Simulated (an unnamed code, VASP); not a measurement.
# Te2Mo in two plane-wave programs, part 2 of 2

One calculation is typed for both programs; each brings its own data sets. How far apart do they land? Of the first pair: The structure shown is the start of the unnamed-code relaxation below; VASP solves that cell, so the two are compared at the walk's first step.

VASP 6.6.1 and the unnamed code.

So far. Step 6 (VASP: single point, PBEsol, relaxed cell, pair 2): The run ends at a pressure of -0.02 GPa, with forces up to 0.025 eV/Å.

### Step 7. Side by side

What differs besides the data sets and the points named for the pairs above, as far as they apply: the data sets hold 46 valence electrons in the unnamed code (on its PAW soft_1 files) and 26 in VASP. Total energies have different zeros and are not compared.

The largest component of a force difference here is 29 meV/Å. Where the cell holds vacuum, a pressure given here is an average over it and none of the material.

### Step 8. Other set-ups

Further runs change the set-up of one program: the unnamed code's method, potentials or start, or VASP's data sets, cutoff or form of LDA. The table gives that difference for each run.

```csv
run,r.m.s. force difference (meV/Å)
as above,14
VASP with the data sets Mo and Te_sv_GW and a cutoff of 520 eV,18
```

### Step 9. VASP: zone-centre phonons, PBEsol

Second derivatives magnify differences that forces hide, and they need a tight electronic threshold.

INCAR reads:

```
SYSTEM = Te2Mo
PREC = Accurate
ENCUT = 500
EDIFF = 1E-08
NELM = 120
ISMEAR = 1
SIGMA = 0.2
LREAL = .FALSE.
ALGO = Normal
GGA = PS
NBANDS = 19
LASPH = .TRUE.
LORBIT = 11
LWAVE = .FALSE.
LCHARG = .FALSE.
ISIF = 2
LDIPOL = .TRUE.
IDIPOL = 3
DIPOL = 0.5 0.5 0.329
LVHAR = .TRUE.
IBRION = 8
GGA_COMPAT = .FALSE.
NELMDL = -8
KPAR = 2
```

POSCAR reads:

```
Te2Mo
1.0
    3.3267147423      0.0000000000      0.0000000000
   -1.6633573712      2.8810194779      0.0000000000
    0.0000000000      0.0000000000     30.4240000000
Mo Te
1 2
Direct
    0.0000000000      0.0000000000      0.3286878780
    0.3333333333      0.6666666667      0.3914426242
    0.6666666667      0.3333333333      0.2659331318
```

KPOINTS reads:

```
Automatic mesh
0
Gamma
15 15 1
0 0 0
```

Potentials, in the order of the species: Mo_sv and Te (PBE family, release 64).

The run is started by

```sh
$ mpirun -np 2 vasp_std
```

Numbers of over 12 decimals in the logs are rounded to 6 here.

The program printed:

```text
[... set-up lines as in an earlier step ...]
 entering main loop
       N       E                     dE             d eps       ncg     rms          rms(c)
DAV:   1     0.130957680083E+03    0.13096E+03   -0.12151E+04  1458   0.977E+02
DAV:   2    -0.937957104714E+01   -0.14034E+03   -0.13765E+03  1425   0.195E+02
DAV:   3    -0.195876515059E+02   -0.10208E+02   -0.10099E+02  1442   0.466E+01
DAV:   4    -0.197879462466E+02   -0.20029E+00   -0.19968E+00  1522   0.670E+00
[...]
DAV:  31    -0.190445572159E+02   -0.21291E-07    0.69304E-10   755   0.432E-05    0.417E-05
DAV:  32    -0.190445572264E+02   -0.10443E-07    0.76822E-10   787   0.255E-05    0.222E-05
DAV:  33    -0.190445572286E+02   -0.22578E-08    0.82620E-10   683   0.143E-05
   1 F= -.19044557E+02 E0= -.19048159E+02  d E =0.108054E-01
 Linear response reoptimize wavefunctions to high precision
DAV:   1    -0.190445572299E+02   -0.13247E-08    0.81704E-10   821   0.883E-06
DAV:   2    -0.190445572299E+02    0.12733E-10    0.83262E-10   662   0.288E-06
 Linear response DOF=           4
 Linear response progress:
[...]
RMM:   8    -0.339536184222E-01    0.26716E-06   -0.26810E-08  7436   0.366E-04    0.385E-04
RMM:   9    -0.339534167969E-01    0.20163E-06    0.47644E-09  7383   0.199E-04    0.649E-05
RMM:  10    -0.339534120933E-01    0.47036E-08   -0.11039E-09  8378   0.632E-05    0.337E-05
 first order change of Fermi-energy   0.90618E-04
 force on displaced ion       2 direction 1 :  -5.249   0.000  -0.001
 Linear response progress:
  Degree of freedom:   4/  4
       N       E                     dE             d eps       ncg     rms          rms(c)
RMM:   1    -0.138845284358E+00   -0.13885E+00   -0.42117E-02  2639   0.187E+00
RMM:   2    -0.933952843176E-01    0.45450E-01   -0.15084E-02  1786   0.632E-01    0.345E-01
RMM:   3    -0.906667355311E-01    0.27285E-02   -0.35009E-02  1888   0.557E-01    0.299E-01
RMM:   4    -0.842349593521E-01    0.64318E-02   -0.37376E-03  1580   0.227E-01    0.119E-01
[...]
RMM:  18    -0.846645398102E-01    0.97519E-06    0.33868E-08  1950   0.126E-04    0.235E-05
RMM:  19    -0.846642415704E-01    0.29824E-06   -0.38176E-08  1782   0.562E-05    0.994E-06
RMM:  20    -0.846642504367E-01   -0.88664E-08   -0.11352E-08  1758   0.147E-05    0.573E-06
 first order change of Fermi-energy  -0.15374E+00
 force on displaced ion       2 direction 3 :   0.000   0.000  -4.259
 Linear response finished
```

Hardware: 2 MPI ranks of AMD EPYC 7571, shared host.

From OUTCAR (step 9):

```text
  Total        2.2954650      2.2954650      0.0960710     -0.0000000     -0.0000000     -0.0000000
  in kB       12.6125583     12.6125583      0.5278674     -0.0000000     -0.0000000     -0.0000000
  external PRESSURE =       8.5843280 kB  Pullay stress =       0.0000000 kB

 POSITION                                       TOTAL-FORCE (eV/Angst)
 -----------------------------------------------------------------------------------
      0.00000      0.00000     10.00000         0.000000      0.000000      0.000000
     -0.00000      1.92068     11.90925        -0.000000      0.000000      0.027530
      1.66336      0.96034      8.09075        -0.000000      0.000000     -0.027530
 -----------------------------------------------------------------------------------
    total drift:                               -0.000000     -0.000000      0.000084

[... 2 further parts left out ...]
```

Energies printed during the response cycles are not total energies of the cell.

### Step 10. The unnamed code: zone-centre phonons, PBEsol

The same cell, functional, mesh and smearing now go to the unnamed code, which takes its cutoff from its data sets.

The cell is taken from a series of runs on this material, whose earlier steps may have relaxed, scaled, displaced or heated it; both programs get it as it stands.

input.yaml reads:

```yaml
crystal:
  lattice:
    - [3.3267147423, 0.0, 0.0]
    - [-1.6633573712, 2.8810194779, 0.0]
    - [0.0, 0.0, 30.424]
  atoms:
    - { symbol: Mo, position: [0.0, 0.0, 0.328687878] }
    - { symbol: Te, position: [0.3333333333, 0.6666666667, 0.3914426242] }
    - { symbol: Te, position: [0.6666666667, 0.3333333333, 0.2659331318] }
  periodic: [true, true, false]
kpoints:
  mp_grid: { grid: [15, 15, 1] }
hamiltonian:
  xc: pbesol
  pseudopotentials: { kind: paw, paw: { folder: soft_1 }, xc_functional: pbe }
scf:
  occupations: { method: methfessel_paxton, width: 0.2 }
output:
  eigenvalues: true
phonons:
  method: dfpt
```

The run is started by

```sh
$ dft run input.yaml --threads 4 --pin off --max-ram 16384MiB --backend cpu --events-out ev --progress --plain --runs-dir out
```

The program printed:

```text
[...]
ASR residual: 9.668e-5 → 0.000e0 eV/Å²; symmetrization residual: 2.976e-5 eV/Å²
  The last average, over the group as it would stand without the narrowing to the FFT grids, took up to 7.030e-6 eV/Å² of the zone centre's force constants
  ASR residual per site (eV/Å²): 9.67e-5 3.26e-5 3.11e-5
  Γ frequencies (cm⁻¹): 0.00 0.00 0.00 112.89 112.89 165.90 187.40 187.40 246.50
  non-analytic LO–TO correction: not included (Born effective charges unavailable; polar crystals: no LO–TO splitting at Γ)
[key lines of the parts left out:]
SCF converged after 12 iterations
Free energy (F): -18700.915296 eV
Fermi energy:    -4.274739 eV
```

Run time: 1.9 min. Hardware: 4 threads of Arm Neoverse V1, shared host; peak memory 2 GiB.

### Step 11. Differences

What differs besides the data sets and the points named for the pairs above, as far as they apply: the data sets hold 46 valence electrons in the unnamed code (on its PAW soft_1 files) and 26 in VASP; the cutoff is 420 eV in the unnamed code and 500 eV in VASP. Total energies have different zeros and are not compared.

The two programs side by side:

```
                              quantity  unnamed   VASP  difference
frequency 1 of the sorted lists (cm⁻¹)     0.0  -127.5      +127.5
```

That frequency is where the two lists differ most. Here are all the zone-centre modes by rising frequency (cm⁻¹; imaginary ones negative). Three are rigid translations and should lie at zero:

| program | modes |
| --- | --- |
| unnamed code | 0.0, 0.0, 0.0, 112.9, 112.9, 165.9, 187.4, 187.4, 246.5 |
| VASP | -127.5, 0.0, 0.0, 113.0, 113.0, 166.5, 187.5, 187.5, 364.4 |

Not compared: the zone-centre modes one by one (VASP has an acoustic mode far from zero). Where the cell holds vacuum, a pressure given here is an average over it and none of the material.

### Step 12. Summary of results

```
r.m.s. force difference (single point, PBEsol, start cell, pair 1)          : 1.8 % of the r.m.s. force
r.m.s. force difference (single point, PBEsol, relaxed cell, pair 2)        : 14 meV/Å
difference in frequency 1 of the sorted lists (zone-centre phonons, PBEsol) : 128 cm⁻¹
```

What this shows: The r.m.s. force difference is 14 meV/Å (single point, PBEsol, relaxed cell, pair 2), beyond the 12 meV/Å picked in this series as the mark of a large difference. The data sets hold unlike numbers of valence electrons (46 in the unnamed code and 26 in VASP), so part of the differences may come from the potentials. Single point, PBEsol, relaxed cell, pair 2, VASP with the data sets Mo and Te_sv_GW and a cutoff of 520 eV: r.m.s. force difference goes from 14 to 18 meV/Å. What causes the difference of the zone-centre phonons, PBEsol pair stays open here. 3 further pairs of this series are not shown here. How closely two codes agree says nothing of how well the functional describes the real material.

### A fault in the set-up: the dipole correction in a response run

The input of VASP's phonon run in step 9 combines linear response (IBRION = 8) with the dipole correction (LDIPOL). VASP doesn't warn of that, but in this version the combination can spoil the modes that move atoms along the normal. The modes show it: a free slab can be moved in any direction at no cost, so three of them must be zero, yet only two lie within 10 cm⁻¹ of zero.

The rerun leaves the dipole correction out. Changes to INCAR:

```diff
-LDIPOL = .TRUE.
-IDIPOL = 3
-DIPOL = 0.5 0.5 0.329
-LVHAR = .TRUE.
-KPAR = 2
+KPAR = 8
```

KPAR shares the k points among the ranks. The runs side by side:

| run | LDIPOL |
| --- | --- |
| first run | on |
| rerun | off |
| finite displacements | on |

The modes in cm⁻¹, with imaginary ones negative and each column sorted, so that a row need not be the same vibration throughout:

| no. | first run | rerun | finite displacements | unnamed code, unchanged |
| --- | --- | --- | --- | --- |
| 1 | -127.5 | -0.1 | -0.1 | 0.0 |
| 2 | 0.0 | 0.0 | 0.0 | 0.0 |
| 3 | 0.0 | 0.0 | 0.0 | 0.0 |
| 4 | 113.0 | 113.0 | 112.9 | 112.9 |
| 5 | 113.0 | 113.0 | 112.9 | 112.9 |
| 6 | 166.5 | 166.5 | 166.3 | 165.9 |
| 7 | 187.5 | 187.5 | 187.5 | 187.4 |
| 8 | 187.5 | 187.5 | 187.5 | 187.4 |
| 9 | 364.4 | 247.4 | 247.4 | 246.5 |

Finite displacements (IBRION = 6) are an independent check, and do work with the dipole correction. Row by row, the rerun and that check differ by at most 0.2 cm⁻¹. The first run was on 2 MPI ranks of AMD EPYC 7571, shared host. The new runs used another build of VASP 6.6.1, on 8 MPI ranks of AMD EPYC (Zen 4) in a virtual machine, shared host.

Row by row, the first run and the rerun differ most at no. 1 (-127.5 against -0.1 cm⁻¹) and no. 9 (364.4 against 247.4 cm⁻¹). Row by row, the rerun and the unnamed code differ by at most 1.0 cm⁻¹. The new values replace the first ones. The other numbers above are still those of the first settings.

[Lines on the potential files, build, host, timing and source positions are cut from VASP's logs without a mark.]

[Logs are printed without paths, hosts, clocks, repeated set-up lines and the standing remarks that a program may print on its own settings, such as how far it seeks lower states.]

[Hosts, paths, dates, database ids (printed as entryN), source tags and the programs' standing remarks are cut or masked in the printed files.]

[VASP runs that did not converge can be left out without a line of their own.]
